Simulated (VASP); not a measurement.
# MnPtS3 (Pm-3m) in VASP: settings compared, part 2 of 2

VASP 6.6.1. Earlier steps stand in the parts before.

### 3 Relaxation of cell and atoms, PBEsol, collinear spin, ferromagnetic start

Input file INCAR:

```
SYSTEM = MnPtS3
  ALGO = Fast
  EDIFF = 1E-6
  EDIFFG = -0.02
  ENCUT = 600
  GGA = PS
  IBRION = 2
  ISIF = 3
  ISMEAR = 0
  ISPIN = 2
  LASPH = .True.
  LCHARG = .False.
  LMAXMIX = 4
  LORBIT = 11
  LREAL = .False.
  LWAVE = .False.
  MAGMOM = 4 0 0 0 0
  NELM = 150
  NSW = 40
  PREC = Accurate
  SIGMA = 0.05
```

Input file KPOINTS:

```
k-points
0
Gamma
  6 6 6
  0 0 0
```

Input file POSCAR:

```
MnPtS3
1.0
    4.7171500000      0.0000000000      0.0000000000
    0.0000000000      4.7171500000      0.0000000000
    0.0000000000      0.0000000000      4.7171500000
Mn Pt S
1 1 3
Direct
    0.0000000000      0.0000000000      0.0000000000
    0.5000000000      0.5000000000      0.5000000000
    0.0000000000      0.5000000000      0.5000000000
    0.5000000000      0.0000000000      0.5000000000
    0.5000000000      0.5000000000      0.0000000000
```

Potentials or basis: VASP PAW PBE potentials, release 64 (Mn_pv, Pt, S).

Run with:

```
$ cat potpaw_PBE.64/Mn_pv/POTCAR potpaw_PBE.64/Pt/POTCAR potpaw_PBE.64/S/POTCAR > POTCAR
$ mpirun -np 1 vasp_std > vasp.out
```

OUTCAR:

```text
SYSTEM = MnPtS3
   EDIFF = 1E-6
   EDIFFG = -0.02
   ENCUT = 600
   GGA = PS
   IBRION = 2
   ISIF = 3
   ISMEAR = 0
   ISPIN = 2
   LASPH = .True.
   LORBIT = 11
   LREAL = .False.
   NELM = 150
   NSW = 40
   PREC = Accurate

 ion  position               nearest neighbor table
   1  0.000  0.000  0.000-
   2  0.500  0.500  0.500-   3 2.36   4 2.36   5 2.36   5 2.36   4 2.36   3 2.36
   3  0.000  0.500  0.500-   2 2.36   2 2.36
   4  0.500  0.000  0.500-   2 2.36   2 2.36
   5  0.500  0.500  0.000-   2 2.36   2 2.36

  LATTYP: Found a simple cubic cell.
 ALAT       =     4.7171500000

  Lattice vectors:

 A1 = (   4.7171500000,   0.0000000000,   0.0000000000)
 A2 = (   0.0000000000,   4.7171500000,   0.0000000000)
 A3 = (   0.0000000000,   0.0000000000,   4.7171500000)

Analysis of symmetry for initial positions (statically):
=====================================================================
 Subroutine PRICEL returns:
 Original cell was already a primitive cell.

 Routine SETGRP: Setting up the symmetry group for a
 simple cubic supercell.

 Subroutine GETGRP returns: Found 48 space group operations
 (whereof 48 operations were pure point group operations)
 out of a pool of 48 trial point group operations.

The static configuration has the point symmetry O_h .

[... 255 lines left out ...]
--------------------------------------- Ionic step        3  -------------------------------------------

 number of electron      41.0000011 magnetization       4.3417222

 Free energy of the ion-electron system (eV)
  ---------------------------------------------------
  ext. energy  EPLUGINS =         0.00000000
  ---------------------------------------------------
  free energy    TOTEN  =       -26.99135584 eV

  energy without entropy =      -26.98634472  energy(sigma->0) =      -26.98885028

 E-fermi :   5.0876     XC(G=0): -10.3284

 val. band max:        5.0811189601   @ k =   0.3333   0.3333   0.0000
 cond. band min:       5.1227661888   @ k =   0.3333   0.3333   0.3333
 fundamental gap:      0.0416472287
 Fermi energy:         5.0876337536

 spin component 1

 k-point     1 :       0.0000    0.0000    0.0000
  band No.  band energies     occupation
      1     -45.6075      1.00000
      2     -45.6075      1.00000
      3     -45.6075      1.00000
      4      -9.0928      1.00000
      5      -7.2058      1.00000
      6      -7.2057      1.00000
[... 569 lines left out ...]
     25      10.5018      0.00000
     26      10.5018      0.00000
 Fermi energy:         5.0876337536

 spin component 2

 k-point     1 :       0.0000    0.0000    0.0000
  band No.  band energies     occupation
      1     -40.8923      1.00000
      2     -40.8923      1.00000
      3     -40.8923      1.00000
      4      -9.1704      1.00000
      5      -7.3059      1.00000
      6      -7.3059      1.00000
[... 601 lines left out ...]
  FREE ENERGIE OF THE ION-ELECTRON SYSTEM (eV)
  ---------------------------------------------------
  free  energy   TOTEN  =       -26.9913558410 eV

  energy  without entropy=      -26.9863447153  energy(sigma->0) =      -26.98885028

 reached required accuracy - stopping structural energy minimisation

 total charge

# of ion       s       p       d       tot
------------------------------------------
    1        0.168   6.044   4.866  11.079
    2        0.677   0.705   8.206   9.588
    3        1.361   2.262   0.000   3.623
    4        1.361   2.262   0.000   3.623
    5        1.361   2.262   0.000   3.623
--------------------------------------------------
tot          4.927  13.535  13.072  31.534

 magnetization (x)

# of ion       s       p       d       tot
------------------------------------------
    1        0.066   0.016   4.382   4.464
    2       -0.002   0.006  -0.096  -0.093
    3        0.001  -0.082   0.000  -0.081
    4        0.001  -0.082   0.000  -0.081
    5        0.001  -0.082   0.000  -0.081
--------------------------------------------------
tot          0.066  -0.224   4.285   4.127
```

OSZICAR:

```text
N       E                     dE             d eps       ncg     rms          rms(c)
DAV:   1     0.320541316765E+03    0.32054E+03   -0.22186E+04  2336   0.165E+03
DAV:   2    -0.448417398769E+00   -0.32099E+03   -0.30926E+03  2318   0.359E+02
[... 38 lines left out ...]
RMM:   7    -0.269914035985E+02   -0.19433E-04   -0.73642E-04  2111   0.196E-01    0.741E-02
RMM:   8    -0.269913464184E+02    0.57180E-04   -0.30915E-04  2266   0.967E-02    0.450E-02
RMM:   9    -0.269913598423E+02   -0.13424E-04   -0.91257E-05  2378   0.543E-02    0.384E-02
RMM:  10    -0.269913572373E+02    0.26050E-05   -0.12612E-05  2043   0.226E-02    0.144E-02
RMM:  11    -0.269913559195E+02    0.13178E-05   -0.49555E-06  1771   0.133E-02    0.382E-03
RMM:  12    -0.269913558410E+02    0.78504E-07   -0.11068E-06  1242   0.625E-03
   3 F= -.26991356E+02 E0= -.26988850E+02  d E =-.541091E-01  mag=     4.3416
```

It took 3.2 min on 1 thread of Intel Xeon 6975P-C (Granite Rapids), shared host; peak memory 0.36 GiB.

Results:

```yaml
Free_energy: -26.9914 eV
Relaxed_volume: 20.10 Å³/atom
Relaxed_cell: a = 4.649 Å, b = 4.649 Å, c = 4.649 Å, α = 90.00°, β = 90.00°, γ = 90.00°
Space_group_after_relaxing_to_0.05_Å: Pm-3m (No. 221)
Energy_gained_by_relaxing: 10.8 meV/atom
Ionic_steps: 3
Pressure_after_relaxing: 0.0 GPa
Net_moment: 4.34 μB per cell
Site_moments: Mn +4.46; Pt -0.09; S -0.08 μB
Valence_electrons_inside_the_program's_atomic_spheres: Mn 11.08; Pt 9.59; S 3.62
```

Step by step:
```csv
step,energy change (eV),largest force (eV/Å),pressure (GPa),volume (Å³)
1,0.0000,0.0000,-3.71,104.96
2,-0.0304,0.0000,2.82,97.75
3,-0.0541,0.0000,-0.01,100.51
```

Final structure:
```
CELL_PARAMETERS angstrom
4.64945 0.00000 0.00000
0.00000 4.64945 0.00000
0.00000 0.00000 4.64945
ATOMIC_POSITIONS crystal
Mn 0.00000 0.00000 0.00000
Pt 0.50000 0.50000 0.50000
S 0.00000 0.50000 0.50000
S 0.50000 0.00000 0.50000
S 0.50000 0.50000 0.00000
```

Caveat: the bands computed are all filled at some k points, so no gap is given; the PAW data sets were made with another functional, which shifts forces and pressure a little; a cell with one magnetic atom can't hold antiferromagnetic order, which such compounds often take.

### 4 The reference run

An earlier run on the cell as given: functional PBE; potentials or basis VASP PAW PBE potentials, release 64 (Mn_pv, Pt, S); cutoff 520 eV; k mesh 6 × 6 × 6; occupations fermi-dirac, width 0.05 eV; collinear spin, ferromagnetic start; starting moments [4.0, 0.0, 0.0, 0.0, 0.0] μB.

- Pressure: -0.2 GPa
- Band gap on the k mesh: none (metal or under the smearing width)
- Net moment: 4.31 μB per cell
- Site moments: Mn +4.49; Pt -0.09; S -0.09 μB
- Valence electrons inside the program's atomic spheres: Mn 11.07; Pt 9.46; S 3.64

### 5 Overview

| task | level | cell | cutoff (eV) | smearing | pressure (GPa) | moment (μB) | relaxed volume (Å³/atom) |
| --- | --- | --- | --- | --- | --- | --- | --- |
| relaxation of cell and atoms | PBE | relaxed | 600 | gaussian 0.05 eV | 0.0 | 4.31 | 20.94 |
| relaxation of cell and atoms | PBEsol | relaxed | 600 | gaussian 0.05 eV | 0.0 | 4.34 | 20.10 |
| single point | PBE | as given | 520 | fermi-dirac 0.05 eV | -0.2 | 4.31 | - |

Alike in all rows: potentials or basis VASP PAW PBE potentials, release 64 (Mn_pv, Pt, S); spin collinear, ferromagnetic start; k mesh 6 × 6 × 6.

Caveats: a cell with one magnetic atom can't hold antiferromagnetic order, which such compounds often take; the bands computed are all filled at some k points, so no gap is given (some runs); the PAW data sets were made with another functional, which shifts forces and pressure a little (some runs); semilocal functionals often make such compounds metallic where correlation or magnetic order opens a gap, which also shifts bond lengths (some runs).

Total energies depend on the potentials used, so only differences within one code and one set of settings carry meaning.

A closer look at the VASP input:

There is a warning in the output of one of the VASP runs behind these results (MnPtS3, PBEsol, 6×6×6 mesh):

```
Your highest band is occupied at some k-points! Unless you are
performing a calculation for an insulator or semiconductor, without
unoccupied bands, you have included TOO FEW BANDS!! Please increase
the parameter NBANDS in file INCAR to ensure that the highest band
is unoccupied at all k-points. It is always recommended to include
a few unoccupied bands to accelerate the convergence of
molecular-dynamics runs (even for insulators or semiconductors),
since the presence of unoccupied bands improves wavefunction
prediction and helps to suppress 'band-crossings'.
```

With 26 bands the highest one wasn't always empty. A run without an empty band can't tell whether further states should be occupied, and if they should, its results are off.

So the calculation was run again with this line in the INCAR, all else as before:

```
NBANDS = 37
```

The warning no longer appears.

|  | first run | second run |
| --- | --- | --- |
| energy per atom, σ → 0 (eV) | -5.3978 | -5.3978 |
| relaxed volume per atom (Å³) | 20.10 | 20.10 |
| relaxed length of the first cell vector (Å) | 4.649 | 4.649 |
| size of the cell's net moment (μB) | 4.34 | 4.34 |

Here the values hardly move, which could only be known by checking.

Both runs used VASP 6.6.1, the later one in a build with local bug fixes. The second took 7.4 min on one core of an Intel Xeon Platinum 8375C, on a shared host.
